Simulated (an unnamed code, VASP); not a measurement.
# Cross-check of TiTe2 between VASP and the unnamed code, part 2 of 2

Aim: how closely do two programs agree when they are given the same cell, functional and k mesh? The cell is taken from a series of runs on this material, whose earlier steps may have relaxed, scaled, displaced or heated it; both programs get it as it stands.

VASP 6.6.1 and the unnamed code.

So far: The structure; VASP: zone-centre phonons, PBE, pair 1.

## (3) the unnamed code: zone-centre phonons, PBE, pair 1

Level of this step: the unnamed code beside VASP: Kohn-Sham DFT, plane waves, PBE (unnamed code).

The unnamed code runs on its PAW soft_1 files.

The same cell, functional, mesh and smearing now go to the unnamed code, which takes its cutoff from its data sets.

Input file input.yaml:

```yaml
crystal:
  lattice:
    - [3.8290676623, 0.0, 0.0]
    - [-1.9145338311, 3.2510488906, 0.0]
    - [0.0, 0.0, 30.424]
  atoms:
    - { symbol: Ti, position: [0.0, 0.0, 0.328687878] }
    - { symbol: Te, position: [0.3349740061, 0.6699480123, 0.3853996559] }
    - { symbol: Te, position: [0.6650259939, 0.3300519877, 0.2719761001] }
  periodic: [true, true, false]
kpoints:
  mp_grid: { grid: [12, 12, 1] }
hamiltonian:
  xc: pbe
  pseudopotentials: { kind: paw, paw: { folder: soft_1 } }
scf:
  occupations: { method: methfessel_paxton, width: 0.2 }
output:
  eigenvalues: true
phonons:
  method: dfpt
```

On the command line:

```console
$ dft run input.yaml --threads 8 --pin off --max-ram 16384MiB --backend cpu --events-out ev --progress --plain --runs-dir out
```

Numbers of over 12 decimals in the logs are rounded to 6 here.

Log:

```text
Warning: crystal.symmetry: narrowed to the stabiliser of the run's FFT grids — unitary ops 4 → 2. A phonons.method: dfpt run fills in the rows of the dynamical matrix that it does not solve by its symmetry operations, which is exact only for operations that map its FFT grids onto themselves: filled in by any other, the frequencies could depend on the order in which like atoms are typed, or, by more than the grids' own error, on where the crystal sits among the grids' points. Excluded: 2 operations. The run can therefore solve more perturbations, solve them on more k-points, or both, and cost more. [rest of the remark cut]
Engine: dft, x86_64-unknown-linux-gnu
Pseudopotentials: kind: paw
Pseudopotential: Ti, paw, valence charge 12, recommended cutoff 420 eV (normal), soft_1/Ti.paw
Pseudopotential: Te, paw, valence charge 16, recommended cutoff 420 eV (normal), soft_1/Te.paw
Functional definition: PBE
  parameter kappa = 0.804
  parameter beta = 0.066725
  exchange = pbe_x(kappa = kappa, mu = beta*pi^2/3)
  correlation = pbe_c(beta = beta)
Crystal: 3 atoms, lattice volume = 378.733 Å³
Basis set: ecut = 420 eV, 7413 PW (Γ), exchange–correlation on 54×54×432 points (8 copies of the dense FFT grid, shifted against one another)
Bands: 27, of which v1, the nominal top of the filled ones, is band 22 counted from 1 (21 counted from 0)
Symmetry: 4 space group operations
k-points: 43 of 144 (irreducible under 2 space group operations, time reversal used)
Non-local potential: Ti, projectors of the file, l = 0: 3, l = 1: 2, l = 2: 3, l = 3: 1
Non-local potential: Te, projectors of the file, l = 0: 2, l = 1: 2, l = 2: 2, l = 3: 1
PAW form: soft (Blöchl's): semilocal exchange-correlation on the pseudo side does not see the compensation charge
PAW one-centre angular grid: Ti, 590 points (default); XC on 64 Gauss nodes
PAW one-centre angular grid: Te, 590 points (default); XC on 64 Gauss nodes
Initial density: superposition of atomic densities (neutral atoms: chi_scale 0, normalization atom)
Initial wavefunctions: pseudopotential atomic-orbital guess
Functional: x = pbe(κ = 0.804, μ = 0.219515), c = pbe(β = 0.066725)
iter 1 solved again at ethr=2.94e-3 eV; its pass at ethr=3.10e-3 eV (dr2=1.30e0 eV) is discarded
SCF iter   1: F=—  HF=-16462.127553 eV  |F-HF|=—  |Δ(HF+E_count)|=         —  Δρ=1.36e-2  dr2=1.29e0  ethr=2.94e-3  ⟨swp⟩=1.4  Hψ=9212  notcnv=0
preconditioner: auto → LDOS  [metal: Δε(μ)=0.044 eV  Ē_g=6.187 eV  σ=0.200 eV  W_gap=0.18  n_scr=22 (ndim 8)  ℏωp=7.6 eV  f_vac=0.744  D(μ)=1.10/eV (n_scr^D=6)  β→1.0]
SCF iter   2: F=—  HF=-16462.413387 eV  |F-HF|=—  |Δ(HF+E_count)|=   2.86e-1  S|Δr|=    0.00e0  Δρ=1.13e-2  dr2=3.18e0  ethr=2.94e-3  ⟨swp⟩=4.7  Hψ=3119  notcnv=0  recentre
SCF iter   3: F=—  HF=-16461.869485 eV  |F-HF|=—  |Δ(HF+E_count)|=   5.44e-1  S|Δr|=    0.00e0  Δρ=4.53e-3  dr2=2.32e-1  ethr=2.94e-3  ⟨swp⟩=4.1  Hψ=3063  notcnv=0  defer=1
SCF iter   4: F=—  HF=-16461.847947 eV  |F-HF|=—  |Δ(HF+E_count)|=   2.15e-2  S|Δr|=    0.00e0  Δρ=2.11e-3  dr2=3.01e-2  ethr=5.27e-4  ⟨swp⟩=2.8  Hψ=1719  notcnv=0  defer=1
SCF iter   5: F=—  HF=-16461.844024 eV  |F-HF|=—  |Δ(HF+E_count)|=   3.92e-3  S|Δr|=    0.00e0  Δρ=4.12e-4  dr2=8.61e-4  ethr=6.84e-5  ⟨swp⟩=2.4  Hψ=1541  notcnv=0  defer=1
SCF iter   6: F=—  HF=-16461.844024 eV  |F-HF|=—  |Δ(HF+E_count)|=   1.03e-7  S|Δr|=    0.00e0  Δρ=6.87e-5  dr2=2.63e-5  ethr=1.96e-6  ⟨swp⟩=3.5  Hψ=2477  notcnv=0  defer=1
SCF iter   7: F=—  HF=-16461.844052 eV  |F-HF|=—  |Δ(HF+E_count)|=   2.83e-5  S|Δr|=    0.00e0  Δρ=2.05e-5  dr2=3.24e-6  ethr=5.98e-8  ⟨swp⟩=3.4  Hψ=2523  notcnv=0  defer=1
SCF iter   8: F=—  HF=-16461.844121 eV  |F-HF|=—  |Δ(HF+E_count)|=   6.89e-5  S|Δr|=    0.00e0  Δρ=4.02e-6  dr2=2.63e-7  ethr=7.36e-9  ⟨swp⟩=2.2  Hψ=1566  notcnv=0  defer=1
SCF iter   9: F=—  HF=-16461.844121 eV  |F-HF|=—  |Δ(HF+E_count)|=   1.42e-7  S|Δr|=    0.00e0  Δρ=7.88e-7  dr2=3.35e-9  ethr=5.98e-10  ⟨swp⟩=3.2  Hψ=1860  notcnv=0  defer=1
SCF iter  10: F=—  HF=-16461.844121 eV  |F-HF|=—  |Δ(HF+E_count)|=   1.00e-8  S|Δr|=    0.00e0  Δρ=1.83e-7  dr2=1.81e-10  ethr=7.62e-12  ⟨swp⟩=4.1  Hψ=3121  notcnv=0  defer=1
SCF iter  11: F=—  HF=-16461.844121 eV  |F-HF|=—  |Δ(HF+E_count)|=  2.51e-10  S|Δr|=    0.00e0  Δρ=5.21e-8  dr2=2.05e-11  ethr=1.00e-12  ⟨swp⟩=3.3  Hψ=2445  notcnv=0  defer=1
SCF iter  12: F=-16461.844121 eV  HF=-16461.844121 eV  |F-HF|=4.00e-11  |Δ(HF+E_count)|=   1.63e-9  S|Δr|=    0.00e0  Δρ=1.71e-8  dr2=2.48e-12  ethr=1.00e-12  ⟨swp⟩=14.2  Hψ=8332  notcnv=0
SCF 1 converged in 12 iterations: F = -16461.844121 eV  dr2 = 2.48e-12
  greatest PAW one-centre occupation: 0.999 electrons in one spin orbital (limit 2), on the Ti atom at site 0 (counted from 0), in its partial waves of l = 0
DFPT response loops at Γ: preconditioner auto → none (partly filled bands, converged f_vac=0.751); β = 0.50; Broyden in place of MSR1
SCF converged after 12 iterations
Stability not checked: this state was not tested for a lower state beside it, because cold or Methfessel-Paxton smearing, or corrected tetrahedra, fill the levels in a way that the test cannot read (fill_not_monotonic; see scf.lower_state_search)
Free energy (F): -16461.844121 eV
Harris-Foulkes:  -16461.844121 eV  (|F-HF|=4.00e-11)
Internal energy: -16461.847949 eV  (E = F + TS)
E sigma→0 (E₀):  -16461.845078 eV
Entropy (-TS):   0.003828 eV (1.276 meV/atom)
Fermi energy:    -4.875892 eV
--- Per-component energies (eV) ---
  E_band       = -1329.644158
  E_kinetic    = 622.673777
  E_local      = -85983.475447  (includes V_loc(G=0)·N_el)
  E_nonlocal   = 193.160100
  E_hartree    = 42576.636326
  E_xc         = -359.973293
  E_vxc        = -347.831221  (∫ρ·V_xc dr)
  E_paw        = -10385.660937  (= ΣΔE_a)
  E_vpaw       = -967.443954  (= ΣTr[D̂ρ^β])
  E_aug_tail   = 0.000106  (compensation charges beyond the density's cutoff)
  E_ewald      = 36874.791419
  E_smearing   = 0.003828  (= −TS)
  E_closure    = 0.000000  (closes the sum)
  Σ components = -16461.844121   (vs F -16461.844121, Δ=0.00e0)
--- Band table (eV; the first three rows and the last of 43) ---
  k-point 0: bands = [... 18 lower, -6.3626, -6.2008, -4.5242, -4.4589, -4.3445, -3.9169, -3.7677, -1.6183, ... 1 higher]
  k-point 1: bands = [... 18 lower, -6.4628, -5.8921, -4.9084, -4.7822, -4.4037, -3.7536, -3.7339, -1.9947, ... 1 higher]
  k-point 2: bands = [... 18 lower, -6.4530, -6.0229, -5.6817, -5.1822, -4.4983, -3.6807, -3.5591, -2.5780, ... 1 higher]
  k-point 42: bands = [... 18 lower, -7.5385, -7.1523, -7.0778, -6.4484, -4.0233, -3.7724, -3.6431, -2.8930, ... 1 higher]
--- Phonons (Γ-DFPT): 9 representative perturbations + reference, on 43 of 144 k-points (Σ response iterations 42) ---
  ASR residual: 6.257e-5 → 0.000e0 eV/Å²; symmetrization residual: 3.084e-5 eV/Å²
  The last average, over the group as it would stand without the narrowing to the FFT grids, took up to 2.683e-6 eV/Å² of the zone centre's force constants
  ASR residual per site (eV/Å²): 6.26e-5 3.64e-5 3.42e-5
  Γ frequencies (cm⁻¹): 0.00 0.00 0.00 92.19 92.50 132.67 144.73 147.59 255.51
  non-analytic LO–TO correction: not included (Born effective charges unavailable; polar crystals: no LO–TO splitting at Γ)
```

The job ended after 27 s (8 threads of AMD EPYC 9B45 (Zen 5), shared host; peak memory 2.1 GiB).

## (4) Comparison

Known differences besides the potentials themselves: the unnamed code cuts the interaction across the vacuum, VASP repeats the sheet with a dipole correction (LDIPOL); the data sets hold 44 valence electrons in the unnamed code (on its PAW soft_1 files) and 24 in VASP; the cutoff is 420 eV in the unnamed code and 500 eV in VASP. Total energies have different zeros and are not compared.

Both answers:

```csv
quantity,unnamed code,VASP,difference
frequency 9 of the sorted lists (cm⁻¹),255.5,385.6,-130.1
```

That frequency is where the two lists differ most. Here are all the zone-centre modes by rising frequency (cm⁻¹; imaginary ones negative). Three are rigid translations and should lie at zero:

```csv
program,modes
unnamed code,"0.0, 0.0, 0.0, 92.2, 92.5, 132.7, 144.7, 147.6, 255.5"
VASP,"-101.1, -0.5, 0.0, 92.4, 92.5, 132.6, 145.3, 148.2, 385.6"
```

Not compared: the zone-centre modes one by one (VASP has an acoustic mode far from zero). Where the cell holds vacuum, a pressure given here is an average over it and none of the material.

## (5) VASP: zone-centre phonons, PBE, pair 2

Second derivatives magnify differences that forces hide, and they need a tight electronic threshold.

Input file INCAR:

```
SYSTEM = TiTe2
PREC = Accurate
ENCUT = 500
EDIFF = 1E-08
NELM = 120
ISMEAR = 1
SIGMA = 0.2
LREAL = .FALSE.
ALGO = Normal
GGA = PE
NBANDS = 18
LASPH = .TRUE.
LORBIT = 11
LWAVE = .FALSE.
LCHARG = .FALSE.
ISIF = 2
LDIPOL = .TRUE.
IDIPOL = 3
DIPOL = 0.5 0.5 0.329
LVHAR = .TRUE.
IBRION = 8
GGA_COMPAT = .FALSE.
NELMDL = -8
KPAR = 2
```

Input file POSCAR:

```
TiTe2
1.0
    3.7539879042      0.0000000000      0.0000000000
   -1.8769939521      3.3160698684      0.0000000000
    0.0000000000      0.0000000000     30.4240000000
Ti Te
1 2
Direct
    0.0000000000      0.0000000000      0.3286878780
    0.3317937082      0.6635874164      0.3854010047
    0.6682062918      0.3364125836      0.2719747513
```

Input file KPOINTS:

```
Automatic mesh
0
Gamma
12 12 1
0 0 0
```

Potentials, in the order of the species: Ti_sv and Te (PBE family, release 64).

On the command line:

```console
$ mpirun -np 2 vasp_std
```

Log:

```text
[... set-up lines as in an earlier step ...]
 entering main loop
       N       E                     dE             d eps       ncg     rms          rms(c)
DAV:   1     0.147610085285E+03    0.14761E+03   -0.98967E+03  1900   0.935E+02
DAV:   2     0.846401176711E+00   -0.14676E+03   -0.14345E+03  2114   0.218E+02
DAV:   3    -0.174668150000E+02   -0.18313E+02   -0.18241E+02  2886   0.706E+01
DAV:   4    -0.185305645067E+02   -0.10637E+01   -0.10579E+01  2112   0.167E+01
[...]
DAV:  31    -0.161800348542E+02   -0.25480E-07    0.21465E-10  1298   0.133E-04    0.228E-05
DAV:  32    -0.161800348831E+02   -0.28921E-07    0.39345E-10  1178   0.835E-05    0.312E-05
DAV:  33    -0.161800348878E+02   -0.47216E-08    0.71496E-10  1002   0.481E-05
   1 F= -.16180035E+02 E0= -.16181262E+02  d E =0.368099E-02
 Linear response reoptimize wavefunctions to high precision
DAV:   1    -0.161800348902E+02   -0.23742E-08    0.73729E-10  1114   0.194E-05
DAV:   2    -0.161800348902E+02    0.21828E-10    0.75646E-10   980   0.754E-06
 Linear response DOF=           6
 Linear response progress:
[...]
RMM:  13    -0.420791420074E-01    0.34264E-09   -0.33436E-07  4193   0.167E-04    0.115E-05
RMM:  14    -0.420791563718E-01   -0.14364E-07    0.10990E-07  4078   0.949E-05    0.361E-06
RMM:  15    -0.420791580600E-01   -0.16882E-08   -0.77845E-08  4192   0.532E-05    0.238E-06
 first order change of Fermi-energy  -0.41106E-02
 force on displaced ion       2 direction 2 :  -0.000  -2.817   0.121
 Linear response progress:
  Degree of freedom:   6/  6
       N       E                     dE             d eps       ncg     rms          rms(c)
RMM:   1    -0.105396845837E+00   -0.10540E+00   -0.69963E-02  3305   0.216E+00
RMM:   2    -0.789117669446E-01    0.26485E-01   -0.21850E-02  3219   0.554E-01    0.265E-01
RMM:   3    -0.745414845822E-01    0.43703E-02   -0.15432E-02  3156   0.456E-01    0.162E-01
RMM:   4    -0.732866082697E-01    0.12549E-02   -0.19097E-03  2948   0.283E-01    0.866E-02
[...]
RMM:  20    -0.735791388896E-01    0.24616E-06   -0.22749E-07  3856   0.746E-05    0.706E-06
RMM:  21    -0.735790485448E-01    0.90345E-07   -0.10160E-07  3885   0.482E-05    0.763E-06
RMM:  22    -0.735790445709E-01    0.39740E-08   -0.88344E-08  3899   0.332E-05    0.389E-06
 first order change of Fermi-energy   0.24139E+00
 force on displaced ion       2 direction 3 :  -0.000   0.152  -2.586
 Linear response finished
```

From OUTCAR (step 5):

```text
  Total       -0.1675796     -0.6851748      0.0178947      0.0000000     -0.0010218      0.0000000
  in kB       -0.7089225     -2.8985387      0.0757010      0.0000000     -0.0043227      0.0000000
  external PRESSURE =      -1.1772534 kB  Pullay stress =       0.0000000 kB

 POSITION                                       TOTAL-FORCE (eV/Angst)
 -----------------------------------------------------------------------------------
      0.00000      0.00000     10.00000         0.000000      0.000000      0.000000
      0.00000      2.20050     11.72544         0.000000     -0.000405      0.008895
      1.87699      1.11557      8.27456         0.000000      0.000405     -0.008895
 -----------------------------------------------------------------------------------
    total drift:                                0.000000      0.000001     -0.000056

[... 1 part as in an earlier step ...]

[... 1 further part left out ...]
```

## (6) the unnamed code: zone-centre phonons, PBE, pair 2

The same cell, functional, mesh and smearing now go to the unnamed code, which takes its cutoff from its data sets.

The cell is taken from a series of runs on this material, whose earlier steps may have relaxed, scaled, displaced or heated it; both programs get it as it stands.

input.yaml, the sections that differ from step 3:

```yaml
crystal:
  lattice:
    - [3.7539879042, 0.0, 0.0]
    - [-1.8769939521, 3.3160698684, 0.0]
    - [0.0, 0.0, 30.424]
  atoms:
    - { symbol: Ti, position: [0.0, 0.0, 0.328687878] }
    - { symbol: Te, position: [0.3317937082, 0.6635874164, 0.3854010047] }
    - { symbol: Te, position: [0.6682062918, 0.3364125836, 0.2719747513] }
  periodic: [true, true, false]
# kpoints, hamiltonian, scf, output, phonons: as in step 3
```

On the command line:

```console
$ dft run input.yaml --threads 8 --pin off --max-ram 16384MiB --backend cpu --events-out ev --progress --plain --runs-dir out
```

Log:

```text
[...]
Crystal: 3 atoms, lattice volume = 378.733 Å³
Basis set: ecut = 420 eV, 7417 PW (Γ), exchange–correlation on 54×54×432 points (8 copies of the dense FFT grid, shifted against one another)
Bands: 27, of which v1, the nominal top of the filled ones, is band 22 counted from 1 (21 counted from 0)
Symmetry: 4 space group operations
[...]
k-point 2: bands = [... 18 lower, -6.3266, -6.1376, -5.7383, -5.0198, -4.5523, -3.6691, -3.4687, -2.6368, ... 1 higher]
  k-point 42: bands = [... 18 lower, -7.4886, -7.0908, -7.0906, -6.4705, -4.0616, -3.8051, -3.5298, -2.9341, ... 1 higher]
[...]
ASR residual: 9.122e-5 → 0.000e0 eV/Å²; symmetrization residual: 7.103e-5 eV/Å²
[...]
ASR residual per site (eV/Å²): 8.92e-5 9.12e-5 8.13e-5
  Γ frequencies (cm⁻¹): 0.00 0.00 0.00 92.18 92.48 132.66 144.88 147.42 255.49
[...]
[key lines of the parts left out:]
SCF converged after 12 iterations
Free energy (F): -16461.844107 eV
Fermi energy:    -4.875299 eV
```

It took 25 s on 8 threads of AMD EPYC 9B45 (Zen 5), shared host; peak memory 2.1 GiB.

## (7) Differences

What differs besides the data sets and the points named for the pairs above, as far as they apply: the data sets hold 44 valence electrons in the unnamed code (on its PAW soft_1 files) and 24 in VASP. Total energies have different zeros and are not compared.

Compared:

```csv
quantity,unnamed code,VASP,difference
frequency 9 of the sorted lists (cm⁻¹),255.5,385.5,-130.1
```

That frequency is where the two lists differ most. Here are all the zone-centre modes by rising frequency (cm⁻¹; imaginary ones negative). Three are rigid translations and should lie at zero:

```csv
program,modes
unnamed code,"0.0, 0.0, 0.0, 92.2, 92.5, 132.7, 144.9, 147.4, 255.5"
VASP,"-101.1, -0.3, -0.1, 92.1, 92.7, 132.6, 145.2, 148.3, 385.5"
```

Not compared: the zone-centre modes one by one (VASP has an acoustic mode far from zero). Where the cell holds vacuum, a pressure given here is an average over it and none of the material.

## (8) Summary of results

- difference in frequency 9 of the sorted lists (zone-centre phonons, PBE, pair 1): -130 cm⁻¹
- difference in frequency 9 of the sorted lists (zone-centre phonons, PBE, pair 2): -130 cm⁻¹

**Reading.** The difference in frequency 9 of the sorted lists is -130 cm⁻¹ (zone-centre phonons, PBE, pair 1). The data sets hold unlike numbers of valence electrons (44 in the unnamed code and 24 in VASP), so part of the differences may come from the potentials. What causes the difference of the zone-centre phonons, PBE, pair 1 pair stays open here. What causes the difference of the zone-centre phonons, PBE, pair 2 pair stays open here. 1 further pair of this series is not shown here. Such differences can come from data sets, numerical settings and the points named under the comparisons, not from the functional's error against experiment.

## Correction: the dipole correction in a response run

The input of VASP's phonon run in step 5 combines linear response (IBRION = 8) with the dipole correction (LDIPOL). VASP doesn't warn of that, but in this version the combination can spoil the modes that move atoms along the normal. The modes show it: a free slab can be moved in any direction at no cost, so three of them must be zero, yet only two lie within 10 cm⁻¹ of zero.

The rerun leaves the dipole correction out. Changes to INCAR:

```diff
-LDIPOL = .TRUE.
-IDIPOL = 3
-DIPOL = 0.5 0.5 0.329
-LVHAR = .TRUE.
-KPAR = 2
+KPAR = 8
```

KPAR shares the k points among the ranks. Before and after:

| run | LDIPOL |
| --- | --- |
| first run | on |
| rerun | off |
| finite displacements | on |

The modes in cm⁻¹, with imaginary ones negative and each column sorted, so that a row need not be the same vibration throughout:

| no. | first run | rerun | finite displacements | unnamed code, unchanged |
| --- | --- | --- | --- | --- |
| 1 | -101.1 | -0.4 | -0.2 | 0.0 |
| 2 | -0.3 | -0.2 | -0.1 | 0.0 |
| 3 | -0.1 | -0.1 | 0.0 | 0.0 |
| 4 | 92.1 | 92.1 | 92.3 | 92.2 |
| 5 | 92.7 | 92.7 | 92.6 | 92.5 |
| 6 | 132.6 | 132.6 | 132.6 | 132.7 |
| 7 | 145.2 | 145.0 | 144.9 | 144.9 |
| 8 | 148.3 | 147.9 | 147.6 | 147.4 |
| 9 | 385.5 | 255.5 | 255.4 | 255.5 |

Finite displacements (IBRION = 6) are an independent check, and do work with the dipole correction. Row by row, the rerun and that check differ by at most 0.4 cm⁻¹. The first run was on 2 MPI ranks of AMD EPYC 9R45 (Zen 5), shared host. The new runs used another build of VASP 6.6.1, on 8 MPI ranks of AMD EPYC (Zen 3) in a virtual machine, shared host.

Other runs of this study shared this setting, and were rerun too (modes are numbered from the lowest):

| run | quantity | first | rerun |
| --- | --- | --- | --- |
| PBE phonon run, first cell vector 3.829 Å | mode 1 (cm⁻¹) | -101.1 | -0.5 |
|  | mode 9 (cm⁻¹) | 385.6 | 255.5 |

Row by row, the first run and the rerun differ most at no. 1 (-101.1 against -0.4 cm⁻¹) and no. 9 (385.5 against 255.5 cm⁻¹). Row by row, the rerun and the unnamed code differ by at most 0.5 cm⁻¹. These values supersede the first ones. Other numbers and conclusions above still rest on the first settings, and may be off too.

[Lines on the potential files, build, host, timing and source positions are cut from VASP's logs without a mark.]

[Logs are printed without paths, hosts, clocks, repeated set-up lines and the standing remarks that a program may print on its own settings, such as how far it seeks lower states.]

[Hosts, paths, dates, database ids (printed as entryN), source tags and the programs' standing remarks are cut or masked in the printed files.]

[VASP runs that did not converge can be left out without a line of their own.]
